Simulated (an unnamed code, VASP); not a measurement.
# MoSe2 in two plane-wave programs, part 2 of 2

Wanted: the spread between two codes on one cell, functional and k mesh. The cell is taken from a series of runs on this material, whose earlier steps may have relaxed, scaled, displaced or heated it; both programs get it as it stands.

VASP 6.6.1 and the unnamed code.

So far: The starting structure; VASP: zone-centre phonons, PBEsol.

## 3. The unnamed code: zone-centre phonons, PBEsol

Level of this step: the unnamed code beside VASP: Kohn-Sham DFT, plane waves, PBEsol (unnamed code).

The unnamed code runs on its PAW soft_1 files.

The same cell, functional, mesh and smearing now go to the unnamed code, which takes its cutoff from its data sets.

The input, input.yaml:

```yaml
crystal:
  lattice:
    - [3.3455619576, 0.0, 0.0]
    - [-1.6727809788, 2.8973416452, 0.0]
    - [0.0, 0.0, 29.9272]
  atoms:
    - { symbol: Mo, position: [0.0, 0.0, 0.3341441899] }
    - { symbol: Se, position: [0.3333333333, 0.6666666667, 0.3897008199] }
    - { symbol: Se, position: [0.6666666667, 0.3333333333, 0.2785875599] }
  periodic: [true, true, false]
kpoints:
  mp_grid: { grid: [15, 15, 1] }
hamiltonian:
  xc: pbesol
  pseudopotentials: { kind: paw, paw: { folder: soft_1 }, xc_functional: pbe }
scf:
  occupations: { method: methfessel_paxton, width: 0.2 }
output:
  eigenvalues: true
phonons:
  method: dfpt
```

On the command line:

```bash
dft run input.yaml --threads 4 --pin off --max-ram 16384MiB --backend cpu --events-out ev --progress --plain --runs-dir out
```

Numbers of over 12 decimals in the logs are rounded to 6 here.

Output:

```text
Warning: crystal.symmetry: narrowed to the stabiliser of the run's FFT grids — unitary ops 12 → 6. A phonons.method: dfpt run fills in the rows of the dynamical matrix that it does not solve by its symmetry operations, which is exact only for operations that map its FFT grids onto themselves: filled in by any other, the frequencies could depend on the order in which like atoms are typed, or, by more than the grids' own error, on where the crystal sits among the grids' points. Excluded: 6 operations. The run can therefore solve more perturbations, solve them on more k-points, or both, and cost more. [rest of the remark cut]
Engine: dft, aarch64-unknown-linux-gnu
Pseudopotentials: kind: paw
Pseudopotential: Mo, paw, valence charge 14, recommended cutoff 420 eV (normal), soft_1/Mo.paw
Pseudopotential: Se, paw, valence charge 16, recommended cutoff 420 eV (normal), soft_1/Se.paw
Functional definition: PBEsol
  exchange = pbesol_x
  correlation = pbesol_c
Crystal: 3 atoms, lattice volume = 290.091 Å³
Basis set: ecut = 420 eV, 5729 PW (Γ), exchange–correlation on 48×48×432 points (8 copies of the dense FFT grid, shifted against one another)
Bands: 28, of which v1, the nominal top of the filled ones, is band 23 counted from 1 (22 counted from 0)
Symmetry: 12 space group operations
k-points: 64 of 225 (irreducible under 2 space group operations, time reversal used)
Non-local potential: Mo, projectors of the file, l = 0: 3, l = 1: 2, l = 2: 2, l = 3: 1
Non-local potential: Se, projectors of the file, l = 0: 2, l = 1: 2, l = 2: 3, l = 3: 1
PAW form: soft (Blöchl's): semilocal exchange-correlation on the pseudo side does not see the compensation charge
PAW frozen core: Mo, regenerated for the run's functional, and the local potential with it (the file was generated under x = pbe(κ = 0.804, μ = 0.219515), c = pbe(β = 0.066725))
PAW frozen core: Se, regenerated for the run's functional, and the local potential with it (the file was generated under x = pbe(κ = 0.804, μ = 0.219515), c = pbe(β = 0.066725))
PAW one-centre angular grid: Mo, 590 points (default); XC on 64 Gauss nodes
PAW one-centre angular grid: Se, 590 points (default); XC on 64 Gauss nodes
Initial density: superposition of atomic densities (neutral atoms: chi_scale 0, normalization atom)
Initial wavefunctions: pseudopotential atomic-orbital guess
Functional: x = pbesol(κ = 0.804, μ = 0.123457), c = pbesol(β = 0.046)
SCF iter   1: F=—  HF=-15748.427499 eV  |F-HF|=—  |Δ(HF+E_count)|=         —  Δρ=3.42e-2  dr2=5.50e0  ethr=3.10e-3  ⟨swp⟩=12.8  Hψ=11771  notcnv=0
preconditioner: auto → LDOS  [metal: Δε(μ)=0.093 eV  Ē_g=8.834 eV  σ=0.200 eV  W_gap=0.36  n_scr=18 (ndim 8)  ℏωp=9.2 eV  f_vac=0.758  D(μ)=1.54/eV (n_scr^D=8)  β→1.0]
SCF iter   2: F=—  HF=-15747.522050 eV  |F-HF|=—  |Δ(HF+E_count)|=   9.05e-1  S|Δr|=    0.00e0  Δρ=1.94e-2  dr2=1.28e0  ethr=3.10e-3  ⟨swp⟩=3.9  Hψ=4978  notcnv=0  defer=14
SCF iter   3: F=—  HF=-15747.260827 eV  |F-HF|=—  |Δ(HF+E_count)|=   2.61e-1  S|Δr|=    0.00e0  Δρ=4.14e-3  dr2=7.80e-2  ethr=2.77e-3  ⟨swp⟩=3.2  Hψ=4218  notcnv=0  defer=10
SCF iter   4: F=—  HF=-15747.250678 eV  |F-HF|=—  |Δ(HF+E_count)|=   1.01e-2  S|Δr|=    0.00e0  Δρ=8.73e-4  dr2=1.16e-3  ethr=1.70e-4  ⟨swp⟩=2.7  Hψ=3506  notcnv=0
SCF iter   5: F=—  HF=-15747.249894 eV  |F-HF|=—  |Δ(HF+E_count)|=   7.84e-4  S|Δr|=    0.00e0  Δρ=2.85e-4  dr2=2.96e-4  ethr=2.52e-6  ⟨swp⟩=3.9  Hψ=4152  notcnv=0
SCF iter   6: F=—  HF=-15747.249875 eV  |F-HF|=—  |Δ(HF+E_count)|=   1.96e-5  S|Δr|=    0.00e0  Δρ=6.63e-5  dr2=1.54e-5  ethr=6.43e-7  ⟨swp⟩=3.8  Hψ=4122  notcnv=0
SCF iter   7: F=—  HF=-15747.249872 eV  |F-HF|=—  |Δ(HF+E_count)|=   2.64e-6  S|Δr|=    0.00e0  Δρ=1.58e-5  dr2=3.75e-7  ethr=3.34e-8  ⟨swp⟩=3.9  Hψ=4263  notcnv=0
SCF iter   8: F=—  HF=-15747.249864 eV  |F-HF|=—  |Δ(HF+E_count)|=   7.84e-6  S|Δr|=    0.00e0  Δρ=3.77e-6  dr2=3.40e-8  ethr=8.15e-10  ⟨swp⟩=3.3  Hψ=3979  notcnv=0
SCF iter   9: F=—  HF=-15747.249864 eV  |F-HF|=—  |Δ(HF+E_count)|=   1.73e-8  S|Δr|=    0.00e0  Δρ=9.58e-7  dr2=2.35e-9  ethr=7.39e-11  ⟨swp⟩=3.8  Hψ=4223  notcnv=0
SCF iter  10: F=—  HF=-15747.249864 eV  |F-HF|=—  |Δ(HF+E_count)|=   9.60e-9  S|Δr|=    0.00e0  Δρ=2.58e-7  dr2=2.91e-10  ethr=5.10e-12  ⟨swp⟩=4.6  Hψ=4678  notcnv=0
SCF iter  11: F=-15747.249864 eV  HF=-15747.249864 eV  |F-HF|=4.73e-10  |Δ(HF+E_count)|=   1.71e-9  S|Δr|=    0.00e0  Δρ=6.81e-8  dr2=7.02e-12  ethr=1.00e-12  ⟨swp⟩=14.5  Hψ=15774  notcnv=0
SCF 1 converged in 11 iterations: F = -15747.249864 eV  dr2 = 7.02e-12
  greatest PAW one-centre occupation: 1.000 electrons in one spin orbital (limit 2), on the Se atom at site 2 (counted from 0), in its partial waves of l = 2
DFPT response loops at Γ: preconditioner auto → none (partly filled bands, converged f_vac=0.764); β = 0.50; Broyden in place of MSR1
SCF converged after 11 iterations
Stability not checked: this state was not tested for a lower state beside it, because cold or Methfessel-Paxton smearing, or corrected tetrahedra, fill the levels in a way that the test cannot read (fill_not_monotonic; see scf.lower_state_search)
Free energy (F): -15747.249864 eV
Harris-Foulkes:  -15747.249864 eV  (|F-HF|=4.73e-10)
Internal energy: -15747.249882 eV  (E = F + TS)
E sigma→0 (E₀):  -15747.249869 eV
Entropy (-TS):   0.000018 eV (0.006 meV/atom)
Fermi energy:    -4.571302 eV
Step filling:    the computed levels leave a gap of 0.0000 eV = 0.0 smearing widths at the electron count; against every level under it full and every level over it empty, smearing changes F+E_penalty+E_count by +0.182 meV and its σ→0 estimate by +0.177 meV
--- Per-component energies (eV) ---
  E_band       = -1617.198527
  E_kinetic    = 642.022466
  E_local      = -120402.016625  (includes V_loc(G=0)·N_el)
  E_nonlocal   = -554.189543
  E_hartree    = 59817.703323
  E_xc         = -343.362803
  E_vxc        = -398.544464  (∫ρ·V_xc dr)
  E_paw        = -7327.274256  (= ΣΔE_a)
  E_vpaw       = -539.876076  (= ΣTr[D̂ρ^β])
  E_aug_tail   = -0.000690  (compensation charges beyond the density's cutoff)
  E_ewald      = 52417.642043
  E_core_change = 2.226204  (= ΣΔE_core)
  E_smearing   = 0.000018  (= −TS)
  E_closure    = -0.000000  (closes the sum)
  Σ components = -15747.249864   (vs F -15747.249864, Δ=0.00e0)
--- Band table (eV; the first three rows and the last of 64) ---
  k-point 0: bands = [... 19 lower, -7.4234, -5.6104, -5.5483, -5.5483, -4.4333, -4.4333, -1.4044, -1.4044, ... 1 higher]
  k-point 1: bands = [... 19 lower, -7.1594, -5.8898, -5.7331, -5.6062, -4.4456, -4.2727, -1.7563 (-1.7563°), -1.4615, ... 1 higher]
  k-point 2: bands = [... 19 lower, -6.9998, -6.5962, -6.0627, -5.6589, -4.4003, -4.0163, -2.3667, -1.5745, ... 1 higher]
  k-point 63: bands = [... 19 lower, -8.6003, -8.2796, -7.3830, -4.9549, -4.4678, -3.4127, -2.7931, -1.1303, ... 1 higher]
  ° read free of the cell's end (the report's vacuum.weakly_bound_levels)
--- Phonons (Γ-DFPT): 6 representative perturbations + reference, on 64 of 225 k-points (Σ response iterations 28) ---
  ASR residual: 3.842e-5 → 0.000e0 eV/Å²; symmetrization residual: 1.837e-5 eV/Å²
  The last average, over the group as it would stand without the narrowing to the FFT grids, took up to 1.378e-5 eV/Å² of the zone centre's force constants
  ASR residual per site (eV/Å²): 3.84e-5 2.54e-5 9.84e-6
  Γ frequencies (cm⁻¹): 0.00 0.00 0.00 152.62 152.62 169.58 169.58 212.53 295.40
  non-analytic LO–TO correction: not included (Born effective charges unavailable; polar crystals: no LO–TO splitting at Γ)
```

Run time: 2.1 min. Hardware: 4 threads of Arm Neoverse V1, shared host; peak memory 1.9 GiB.

The column dr2 measures how far the density is from self-consistency, as an energy; F and HF (Harris–Foulkes) agree once it is small.

## 4. Comparison

Known differences besides the potentials themselves: the unnamed code cuts the interaction across the vacuum, VASP repeats the sheet with a dipole correction (LDIPOL); the data sets hold 46 valence electrons in the unnamed code (on its PAW soft_1 files) and 26 in VASP; the cutoff is 420 eV in the unnamed code and 500 eV in VASP; the unnamed code makes its cores anew for this functional, VASP keeps those of its PBE data sets. Total energies have different zeros and are not compared.

The two programs side by side:

```
                              quantity  unnamed   VASP  difference
frequency 1 of the sorted lists (cm⁻¹)     0.0  -154.2      +154.2
```

That frequency is where the two lists differ most. Here are all the zone-centre modes by rising frequency (cm⁻¹; imaginary ones negative). Three are rigid translations and should lie at zero:

```
program                                                         modes
 unnamed      0.0, 0.0, 0.0, 152.6, 152.6, 169.6, 169.6, 212.5, 295.4
   VASP  -154.2, -0.3, -0.3, 153.2, 153.2, 169.9, 169.9, 213.8, 389.0
```

Not compared: the zone-centre modes one by one (VASP has an acoustic mode far from zero). Where the cell holds vacuum, a pressure given here is an average over it and none of the material.

## 5. Outcome

```json
{
 "difference in frequency 1 of the sorted lists (zone-centre phonons, PBEsol)": "154 cm⁻¹"
}
```

What this shows: The difference in frequency 1 of the sorted lists is 154 cm⁻¹ (zone-centre phonons, PBEsol). The data sets hold unlike numbers of valence electrons (46 in the unnamed code and 26 in VASP), so part of the differences may come from the potentials. What causes the difference of the zone-centre phonons, PBEsol pair stays open here. How closely two codes agree says nothing of how well the functional describes the real material.

## Going back: the dipole correction in a response run

The run discussed here is from an earlier part, so its input isn't shown above.

The input of VASP's phonon run of MoSe2 at PBEsol combines linear response (IBRION = 8) with the dipole correction (LDIPOL). VASP doesn't warn of that, but in this version the combination can spoil the modes that move atoms along the normal. The modes show it: a free slab can be moved in any direction at no cost, so three of them must be zero, yet only two lie within 10 cm⁻¹ of zero.

The rerun leaves the dipole correction out. Changes to INCAR:

```diff
-LDIPOL = .TRUE.
-IDIPOL = 3
-DIPOL = 0.5 0.5 0.334
-LVHAR = .TRUE.
-KPAR = 2
+KPAR = 4
```

KPAR shares the k points among the ranks. The runs of the test:

| run | LDIPOL |
| --- | --- |
| first run | on |
| rerun | off |
| finite displacements | on |

The modes in cm⁻¹, with imaginary ones negative and each column sorted, so that a row need not be the same vibration throughout:

| no. | first run | rerun | finite displacements | unnamed code, unchanged |
| --- | --- | --- | --- | --- |
| 1 | -154.2 | -0.3 | -0.1 | 0.0 |
| 2 | -0.3 | -0.3 | -0.1 | 0.0 |
| 3 | -0.3 | 0.0 | -0.1 | 0.0 |
| 4 | 153.2 | 153.2 | 153.0 | 152.6 |
| 5 | 153.2 | 153.2 | 153.0 | 152.6 |
| 6 | 169.9 | 169.9 | 170.1 | 169.6 |
| 7 | 169.9 | 169.9 | 170.1 | 169.6 |
| 8 | 213.8 | 213.6 | 213.4 | 212.5 |
| 9 | 389.0 | 296.4 | 296.4 | 295.4 |

Finite displacements (IBRION = 6) are an independent check, and do work with the dipole correction. Row by row, the rerun and that check differ by at most 0.3 cm⁻¹. The first run was on 2 MPI ranks of Intel Xeon 6975P-C (Granite Rapids), shared host. The new runs used another build of VASP 6.6.1, on 4 MPI ranks of AMD EPYC (Zen 3) in a virtual machine, shared host.

Row by row, the first run and the rerun differ most at no. 1 (-154.2 against -0.3 cm⁻¹) and no. 9 (389.0 against 296.4 cm⁻¹). Row by row, the rerun and the unnamed code differ by at most 1.1 cm⁻¹. These values supersede the first ones. Other numbers and conclusions above still rest on the first settings, and may be off too.

[Lines on the potential files, build, host, timing and source positions are cut from VASP's logs without a mark.]

[Logs are printed without paths, hosts, clocks, repeated set-up lines and the standing remarks that a program may print on its own settings, such as how far it seeks lower states.]

[Hosts, paths, dates, database ids (printed as entryN), source tags and the programs' standing remarks are cut or masked in the printed files.]

[VASP runs that did not converge can be left out without a line of their own.]
